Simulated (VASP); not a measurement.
# A VASP study of Mg3Sb2 (PBE): structure first, properties next, part 5 of 5

Aim: relax Mg3Sb2 with PBE, compute its properties on that cell and hold them against experiment. The start is a cell from a database of measured crystal structures.

VASP 6.6.1; PBE; plane waves and PAW (Mg, Sb).

Still holding for the runs below: The gap is under twice the smearing width, so the edge states are partly filled and the run can't tell a small gap from a semimetal.

So far, gap on the k-mesh (eV): step 2 (full relaxation (PBE)) 0.199; step 6 (density of states (PBE)) 0.189; step 7 (vibrations at Γ (PBE)) 0.223; step 8 (volume scan with PBE, volume scale 0.94) 0.173; step 9 (volume scan with PBE, volume scale 0.96) 0.200.

The database entry behind the starting cell differs from later determinations by our own check (about 0.5 % long), so it need not match the best structure at ambient conditions.

## Step 10: Volume scan with PBE, volume scale 0.98

Input file INCAR:

```
SYSTEM = Mg3Sb2
PREC = Accurate
ENCUT = 400
EDIFF = 1E-06
NELM = 100
ISMEAR = 1
SIGMA = 0.2
LREAL = .FALSE.
ALGO = Normal
GGA = PE
NBANDS = 14
LORBIT = 11
LWAVE = .FALSE.
LCHARG = .FALSE.
KPAR = 4
ISIF = 2
```

Input file POSCAR:

```
Mg3Sb2
1.0
    4.5648369664      0.0000000000      0.0000000000
   -2.2824184833      3.9532647770      0.0000000000
    0.0000000000      0.0000000000      7.2257226151
Mg Sb
3 2
Direct
    0.3333333333      0.6666666667      0.6322484047
    0.6666666667      0.3333333333      0.3677515953
    0.0000000000      0.0000000000      0.0000000000
    0.3333333333      0.6666666667      0.2255590137
    0.6666666667      0.3333333333      0.7744409863
```

Input file KPOINTS:

```
Automatic mesh
0
Gamma
6 6 3
0 0 0
```

Potentials, in the order of the species: Mg and Sb (PBE family, release 64).

Launch:

```sh
> mpirun -np 4 vasp_std
```

Log:

```text
[... set-up lines as in an earlier step ...]
 entering main loop
       N       E                     dE             d eps       ncg     rms          rms(c)
DAV:   1     0.352841352738E+02    0.35284E+02   -0.44012E+03   476   0.692E+02
DAV:   2    -0.125666091579E+02   -0.47851E+02   -0.43417E+02   582   0.109E+02
DAV:   3    -0.151679120070E+02   -0.26013E+01   -0.25686E+01   608   0.276E+01
DAV:   4    -0.151990684492E+02   -0.31156E-01   -0.31157E-01   602   0.366E+00
[...]
DAV:  10    -0.146079394495E+02   -0.54212E-04   -0.85746E-05   560   0.550E-02    0.125E-02
DAV:  11    -0.146079560239E+02   -0.16574E-04   -0.25679E-05   518   0.272E-02    0.724E-03
DAV:  12    -0.146079566553E+02   -0.63140E-06   -0.58553E-06   644   0.115E-02
   1 F= -.14607957E+02 E0= -.14608623E+02  d E =0.199840E-02
```

Wall time 7.6 s (4 MPI ranks of Intel Xeon Platinum 8488C (Sapphire Rapids), shared host); peak memory 0.77 GiB; 28 s of CPU time.

Parts of OUTCAR (step 10):

```text
  Total        0.7916109      0.7916109      0.7378805     -0.0000000      0.0000000      0.0000000
  in kB        9.7265736      9.7265736      9.0663850     -0.0000000      0.0000000      0.0000000
  external PRESSURE =       9.5065108 kB  Pullay stress =       0.0000000 kB

 POSITION                                       TOTAL-FORCE (eV/Angst)
 -----------------------------------------------------------------------------------
     -0.00000      2.63551      4.56845         0.000000     -0.000000     -0.007455
      2.28242      1.31775      2.65727        -0.000000      0.000000      0.007455
      0.00000      0.00000      0.00000        -0.000000      0.000000     -0.000000
     -0.00000      2.63551      1.62983        -0.000000      0.000000     -0.044365
      2.28242      1.31775      5.59590        -0.000000      0.000000      0.044365
 -----------------------------------------------------------------------------------
    total drift:                               -0.000000      0.000000     -0.000000

  FREE ENERGIE OF THE ION-ELECTRON SYSTEM (eV)
  ---------------------------------------------------
  free  energy   TOTEN  =       -14.6079566553 eV

  energy  without entropy=      -14.6099550552  energy(sigma->0) =      -14.60862279

[... 1 part as in an earlier step ...]

[... 2 further parts left out ...]
[key lines of the parts left out:]
E-fermi :   4.6010
```

The pressure falls from 1.99 to 0.95 GPa.

The run ends at a pressure of 0.95 GPa, with forces up to 0.044 eV/Å.

## Step 11: Volume scan with PBE, volume scale 1

INCAR is that of step 10.

POSCAR, as its differences from that of step 10:

```diff
@@ -2,5 +2,5 @@
 1.0
-    4.5648369664      0.0000000000      0.0000000000
-   -2.2824184833      3.9532647770      0.0000000000
-    0.0000000000      0.0000000000      7.2257226151
+    4.5956813951      0.0000000000      0.0000000000
+   -2.2978406976      3.9799768358      0.0000000000
+    0.0000000000      0.0000000000      7.2745465462
 Mg Sb
```

KPOINTS is that of step 10.

Launch:

```sh
> mpirun -np 4 vasp_std
```

Log:

```text
[... set-up lines as in an earlier step ...]
 entering main loop
       N       E                     dE             d eps       ncg     rms          rms(c)
[... 12 cycles as in an earlier step ...]
   1 F= -.14615972E+02 E0= -.14616681E+02  d E =0.212777E-02
```

Elapsed: 8 s, on 4 MPI ranks; peak memory 0.75 GiB.

OUTCAR, selected parts (step 11):

```text
[... 6 parts as in an earlier step ...]

[... 1 further part left out ...]
[key lines of the parts left out:]
E-fermi :   4.4133
```

The pressure falls from 0.95 to 0.02 GPa.

The run ends at a pressure of 0.02 GPa, with forces up to 0.0026 eV/Å.

## Step 12: Volume scan with PBE, volume scale 1.02

INCAR is that of step 11.

POSCAR, as its differences from that of step 11:

```diff
@@ -2,5 +2,5 @@
 1.0
-    4.5956813951      0.0000000000      0.0000000000
-   -2.2978406976      3.9799768358      0.0000000000
-    0.0000000000      0.0000000000      7.2745465462
+    4.6261172582      0.0000000000      0.0000000000
+   -2.3130586292      4.0063350664      0.0000000000
+    0.0000000000      0.0000000000      7.3227237552
 Mg Sb
```

KPOINTS is that of step 11.

Launch:

```sh
> mpirun -np 4 vasp_std
```

Log:

```text
[... set-up lines as in an earlier step ...]
 entering main loop
       N       E                     dE             d eps       ncg     rms          rms(c)
DAV:   1     0.391773835957E+02    0.39177E+02   -0.44276E+03   476   0.694E+02
DAV:   2    -0.117604854668E+02   -0.50938E+02   -0.46130E+02   594   0.115E+02
DAV:   3    -0.151737820823E+02   -0.34133E+01   -0.32453E+01   636   0.293E+01
DAV:   4    -0.152259057145E+02   -0.52124E-01   -0.52113E-01   572   0.407E+00
[...]
DAV:  10    -0.146091959938E+02   -0.58966E-04   -0.96024E-05   584   0.577E-02    0.125E-02
DAV:  11    -0.146092157132E+02   -0.19719E-04   -0.29201E-05   506   0.289E-02    0.835E-03
DAV:  12    -0.146092162351E+02   -0.52193E-06   -0.66559E-06   620   0.123E-02
   1 F= -.14609216E+02 E0= -.14609990E+02  d E =0.232209E-02
```

Elapsed: 7.6 s, on 4 MPI ranks; peak memory 0.77 GiB; 28 s of CPU time.

Parts of OUTCAR (step 12):

```text
  Total       -0.7084855     -0.7084855     -0.6906490      0.0000000      0.0000000      0.0000000
  in kB       -8.3638256     -8.3638256     -8.1532619      0.0000000      0.0000000      0.0000000
  external PRESSURE =      -8.2936377 kB  Pullay stress =       0.0000000 kB

 POSITION                                       TOTAL-FORCE (eV/Angst)
 -----------------------------------------------------------------------------------
     -0.00000      2.67089      4.62978         0.000000     -0.000000      0.000847
      2.31306      1.33545      2.69294         0.000000      0.000000     -0.000847
      0.00000      0.00000      0.00000        -0.000000      0.000000      0.000000
     -0.00000      2.67089      1.65171        -0.000000     -0.000000      0.046415
      2.31306      1.33545      5.67102        -0.000000      0.000000     -0.046415
 -----------------------------------------------------------------------------------
    total drift:                               -0.000000      0.000000     -0.000000

  FREE ENERGIE OF THE ION-ELECTRON SYSTEM (eV)
  ---------------------------------------------------
  free  energy   TOTEN  =       -14.6092162351 eV

  energy  without entropy=      -14.6115383298  energy(sigma->0) =      -14.60999027

[... 1 part as in an earlier step ...]

[... 2 further parts left out ...]
[key lines of the parts left out:]
E-fermi :   4.2291
```

The pressure falls from 0.02 to -0.83 GPa.

The run ends at a pressure of -0.83 GPa, with forces up to 0.046 eV/Å.

## Step 13: Volume scan with PBE, volume scale 1.04

INCAR is that of step 12.

POSCAR, as its differences from that of step 12:

```diff
@@ -2,5 +2,5 @@
 1.0
-    4.6261172582      0.0000000000      0.0000000000
-   -2.3130586292      4.0063350664      0.0000000000
-    0.0000000000      0.0000000000      7.3227237552
+    4.6561578224      0.0000000000      0.0000000000
+   -2.3280789113      4.0323509582      0.0000000000
+    0.0000000000      0.0000000000      7.3702752418
 Mg Sb
```

KPOINTS is that of step 12.

Launch:

```sh
> mpirun -np 4 vasp_std
```

Log:

```text
[... set-up lines as in an earlier step ...]
 entering main loop
       N       E                     dE             d eps       ncg     rms          rms(c)
DAV:   1     0.385813375308E+02    0.38581E+02   -0.43807E+03   476   0.693E+02
DAV:   2    -0.120019494129E+02   -0.50583E+02   -0.45519E+02   600   0.111E+02
DAV:   3    -0.151726521990E+02   -0.31707E+01   -0.31259E+01   632   0.293E+01
DAV:   4    -0.152192266362E+02   -0.46574E-01   -0.46559E-01   590   0.412E+00
[...]
DAV:  10    -0.145890813055E+02   -0.60562E-04   -0.10160E-04   590   0.592E-02    0.124E-02
DAV:  11    -0.145891023828E+02   -0.21077E-04   -0.30363E-05   524   0.296E-02    0.925E-03
DAV:  12    -0.145891027868E+02   -0.40394E-06   -0.62870E-06   632   0.122E-02
   1 F= -.14589103E+02 E0= -.14589942E+02  d E =0.251824E-02
```

The job ended after 8.2 s (4 MPI ranks; peak memory 0.77 GiB).

From OUTCAR (step 13):

```text
  Total       -1.3913079     -1.3913079     -1.3400756      0.0000000      0.0000000     -0.0000000
  in kB      -16.1088345    -16.1088345    -15.5156570      0.0000000      0.0000000     -0.0000000
  external PRESSURE =     -15.9111087 kB  Pullay stress =       0.0000000 kB

 POSITION                                       TOTAL-FORCE (eV/Angst)
 -----------------------------------------------------------------------------------
     -0.00000      2.68823      4.65984        -0.000000      0.000000      0.004933
      2.32808      1.34412      2.71043         0.000000     -0.000000     -0.004933
      0.00000      0.00000      0.00000        -0.000000      0.000000      0.000000
     -0.00000      2.68823      1.66243        -0.000000      0.000000      0.088066
      2.32808      1.34412      5.70784        -0.000000      0.000000     -0.088066
 -----------------------------------------------------------------------------------
    total drift:                               -0.000000      0.000000     -0.000000

  FREE ENERGIE OF THE ION-ELECTRON SYSTEM (eV)
  ---------------------------------------------------
  free  energy   TOTEN  =       -14.5891027868 eV

  energy  without entropy=      -14.5916210268  energy(sigma->0) =      -14.58994220

[... 1 part as in an earlier step ...]

[... 2 further parts left out ...]
[key lines of the parts left out:]
E-fermi :   4.0499
```

The pressure falls from -0.83 to -1.59 GPa.

The run ends at a pressure of -1.59 GPa, with forces up to 0.088 eV/Å.

## Step 14: Volume scan with PBE, volume scale 1.06

A prediction first. A parabola through the 6 pressures of evenly scaled cells so far, P = 0.01 -44.6 t +94 t² GPa with t = ln(V/V₁) and V₁ the volume at scale 1, gives -2.26 GPa at t = +0.0583.

INCAR is that of step 13.

POSCAR, as its differences from that of step 13:

```diff
@@ -2,5 +2,5 @@
 1.0
-    4.6561578224      0.0000000000      0.0000000000
-   -2.3280789113      4.0323509582      0.0000000000
-    0.0000000000      0.0000000000      7.3702752418
+    4.6858156782      0.0000000000      0.0000000000
+   -2.3429078392      4.0580354147      0.0000000000
+    0.0000000000      0.0000000000      7.4172209358
 Mg Sb
```

KPOINTS is that of step 13.

Launch:

```sh
> mpirun -np 4 vasp_std
```

Log:

```text
[... set-up lines as in an earlier step ...]
 entering main loop
       N       E                     dE             d eps       ncg     rms          rms(c)
DAV:   1     0.360187199707E+02    0.36019E+02   -0.43547E+03   476   0.688E+02
DAV:   2    -0.120485799778E+02   -0.48067E+02   -0.43182E+02   588   0.109E+02
DAV:   3    -0.151579514858E+02   -0.31094E+01   -0.30691E+01   656   0.292E+01
DAV:   4    -0.152008802379E+02   -0.42929E-01   -0.42935E-01   536   0.411E+00
[...]
DAV:  10    -0.145569408177E+02   -0.61104E-04   -0.10705E-04   578   0.606E-02    0.128E-02
DAV:  11    -0.145569638557E+02   -0.23038E-04   -0.32029E-05   506   0.305E-02    0.104E-02
DAV:  12    -0.145569641296E+02   -0.27396E-06   -0.55215E-06   614   0.118E-02
   1 F= -.14556964E+02 E0= -.14557851E+02  d E =0.265915E-02
```

The job ended after 8 s (4 MPI ranks; peak memory 0.85 GiB).

Parts of OUTCAR (step 14):

```text
  Total       -2.0308831     -2.0308831     -1.9493479      0.0000000      0.0000000     -0.0000000
  in kB      -23.0703012    -23.0703012    -22.1440819      0.0000000      0.0000000     -0.0000000
  external PRESSURE =     -22.7615614 kB  Pullay stress =       0.0000000 kB

 POSITION                                       TOTAL-FORCE (eV/Angst)
 -----------------------------------------------------------------------------------
     -0.00000      2.70536      4.68953        -0.000000     -0.000000      0.008893
      2.34291      1.35268      2.72769        -0.000000      0.000000     -0.008893
      0.00000      0.00000      0.00000         0.000000      0.000000      0.000000
     -0.00000      2.70536      1.67302         0.000000      0.000000      0.126014
      2.34291      1.35268      5.74420         0.000000     -0.000000     -0.126014
 -----------------------------------------------------------------------------------
    total drift:                                0.000000     -0.000000      0.000000

  FREE ENERGIE OF THE ION-ELECTRON SYSTEM (eV)
  ---------------------------------------------------
  free  energy   TOTEN  =       -14.5569641296 eV

  energy  without entropy=      -14.5596232804  energy(sigma->0) =      -14.55785051

[... 1 part as in an earlier step ...]

[... 2 further parts left out ...]
[key lines of the parts left out:]
E-fermi :   3.8767
```

The pressure falls from -1.59 to -2.28 GPa. The parabola predicted -2.26 GPa, +0.01 GPa off.

## Step 15: The series together

Times are for 4 MPI ranks of Intel Xeon Platinum 8488C (Sapphire Rapids), shared host. Results by setting:

```
no.  volume scale  energy above the lowest point (meV/atom)  pressure (GPa)   time  memory (GiB)
  1          0.94                                     14.97           3.133  7.2 s          0.76
  2          0.96                                      6.49           1.986  7.8 s          0.76
  3          0.98                                      1.61          0.9507  7.6 s          0.77
  4             1                                         0         0.01532    8 s          0.75
  5          1.02                                      1.34         -0.8294  7.6 s          0.77
  6          1.04                                      5.35          -1.591  8.2 s          0.77
  7          1.06                                     11.77          -2.276    8 s          0.85
```

## Step 16: Fit for PBE

This step: Birch-Murnaghan fit, PBE; plane waves and PAW (VASP 6.6.1).

This step runs nothing: it gathers the runs above.

Numbers from this step:

- pressure derivative of the bulk modulus: 4.027
- r.m.s. error of the fit: 9.22e-7 eV/atom
- minimum inside the sampled range: yes
- bulk modulus: 44.25 GPa
- equilibrium volume of the fit: 26.63 Å³/atom

Table of energy above the fitted minimum by volume:

```
volume (Å³/atom)  energy above the fitted minimum (eV/atom)
           25.01                                     0.0150
           25.55                                    0.00649
           26.08                                    0.00161
           26.61                                     6.4e-7
           27.14                                    0.00134
           27.68                                    0.00535
           28.21                                     0.0118
```

The fitted volume lies +0.06 % from the relaxed one. The atoms bear forces along the scan, since they were held; freeing them would lower the modulus.

## Step 17: Outcome

```json
{
  "relaxed volume": "26.61 Å³/atom",
  "relaxed conventional cell a, b, c": "4.596, 4.596, 7.275 Å; angles 90.0, 90.0, 120.0°",
  "space group after relaxing, within 0.02 Å": "P-3m1 (No. 164)",
  "band gap": "0.199 eV, indirect (least direct gap of that run 1.01 eV)",
  "gap among the points of the DOS mesh alone, an upper bound": "0.189 eV",
  "highest zone-centre mode": "241 cm⁻¹",
  "bulk modulus from the fit": "44.3 GPa",
  "volume from the fit": "26.6 Å³/atom"
}
```

In words: With PBE, Mg3Sb2 relaxes to 26.61 Å³/atom in space group P-3m1 (held by the symmetry of the run), has an indirect gap of 0.199 eV and has a bulk modulus of 44.3 GPa at fixed shape and positions, an upper bound. Against the listed cell the volume lies +1.0 % (a +0.3 %, c +0.4 %). Band structure (PBE): On this path the gap is indirect, 0.20 eV, with the valence top at Γ and the conduction bottom between L and M. The least direct gap is 1.01 eV. Vibrations at Γ (PBE): The highest mode in this list at Γ, 240.6 cm⁻¹, is mostly motion of Mg (97 % of the kinetic energy). Spin-orbit coupling is left out, and with elements this heavy it would split and shift bands near the edges, and it can change the kind of a small gap. Modes at Γ alone can't show that the crystal is stable at other wave vectors, and the LO-TO splitting is not included. No search among competing phases was made, and a listed structure need not be the one stable at ambient conditions. All values are for a static lattice at zero temperature.

Computed beside measured:

| quantity | measured | PBE |
| --- | --- | --- |
| lattice constant a (Å) | 4.56187 | 4.596 (+0.7 %) |
| lattice constant c (Å) | 7.22944 | 7.275 (+0.6 %) |

Measured values from pmc:6226478 (2018).

How well it matches: The lattice constant a is off by +0.7 %: fair agreement. The lattice constant c is off by +0.6 %: good agreement. The grades are ours: good and fair within 0.7 and 1.5 % for the lattice constant a and 0.8 and 2 % for the lattice constant c. For lattice constants the calculation has a static lattice, without zero-point motion or thermal expansion (measured at up to 299 K). As a rule both would widen the computed cell, so the excess over experiment is if anything larger than shown.

## Correction: a gap that belongs to the k points

The run discussed here is shown in an earlier part, not in this one.

The gap of the band run of Mg3Sb2 at PBE is read on a 6×6×3 mesh and some extra points. That only samples the bands. Where the band edges lie between the points the gap comes out too wide, and bands that touch or cross can seem to have a gap. VASP doesn't warn of that.

Below, "first run" is the band run of Mg3Sb2 at PBE, whose input and log are not printed here. The reruns are single points on the cell at which that run ended, with a narrow smearing, on meshes that are multiples of six and so hold the zone's halves and thirds. KPOINTS_OPT then adds 5×5×5 grids round the band edges found so far. The grids follow the edges, and get three times finer whenever they enclose them. Changes from the first run's INCAR to the rerun's:

```diff
-ISMEAR = 1
+ISMEAR = 0
-SIGMA = 0.2
+SIGMA = 0.01
```

The rerun's KPOINTS:

```
Automatic mesh
0
Gamma
18 18 12
0 0 0
```

The runs side by side:

| run | k mesh | extra k points | gap (eV) | direct gap (eV) | wall time |
| --- | --- | --- | --- | --- | --- |
| first run | 6×6×3 | 144 | 0.199 | 1.007 | 29 s on 4 ranks |
| the same again | 6×6×3 | 144 | 0.199 | 1.007 | 46 s on 4 ranks |
| test | 12×12×6 | 0 | 0.077 | 1.010 | 44 s on 4 ranks |
| test | 18×18×12 | 0 | 0.091 | 1.010 | 2 min on 4 ranks |
| test | 18×18×12 | 250 | 0.077 | 1.010 | 2.7 min on 4 ranks |
| test | 18×18×12 | 250 | 0.076 | 1.010 | 3.2 min on 4 ranks |
| test | 18×18×12 | 250 | 0.075 | 1.010 | 2.5 min on 4 ranks |
| rerun | 18×18×12 | 250 | 0.075 | 1.010 | 3.1 min on 4 ranks |

The last two rows agree within 0.001 eV, so the tabulated values have converged to about that. The first run was on 4 MPI ranks of Intel Xeon Platinum 8488C (Sapphire Rapids), shared host. The later ones used another build of VASP 6.6.1, on AMD EPYC (Zen 3 and Zen 4) in virtual machines on shared hosts, so their times compare only roughly.

The gap is 0.075 eV, where the first sampling gave 0.199 eV. The valence top lies at (0, 0, 0) and the conduction bottom at (0, 0.418, 0.341), so the gap is indirect, 934 meV below the smallest direct one found. That replaces what is said above of this gap's size, kind and place. The search is local, so a pocket that none of the meshes came near could still be missed. Any other gap in this study is an upper bound in the same way, and wasn't redone in this section.

[Lines on the potential files, build, host, timing and source positions are cut from VASP's logs without a mark.]

[Logs are printed without paths, hosts, clocks, repeated set-up lines and the standing remarks that a program may print on its own settings, such as how far it seeks lower states.]

[Hosts, paths, dates, database ids (printed as entryN), source tags and the programs' standing remarks are cut or masked in the printed files.]

[A measured line is paired with the nearest computed mode of its activity, which favours agreement.]

[In band tables of VASP the shares of atoms and orbitals are scaled to a sum of 1 inside the atoms' spheres.]
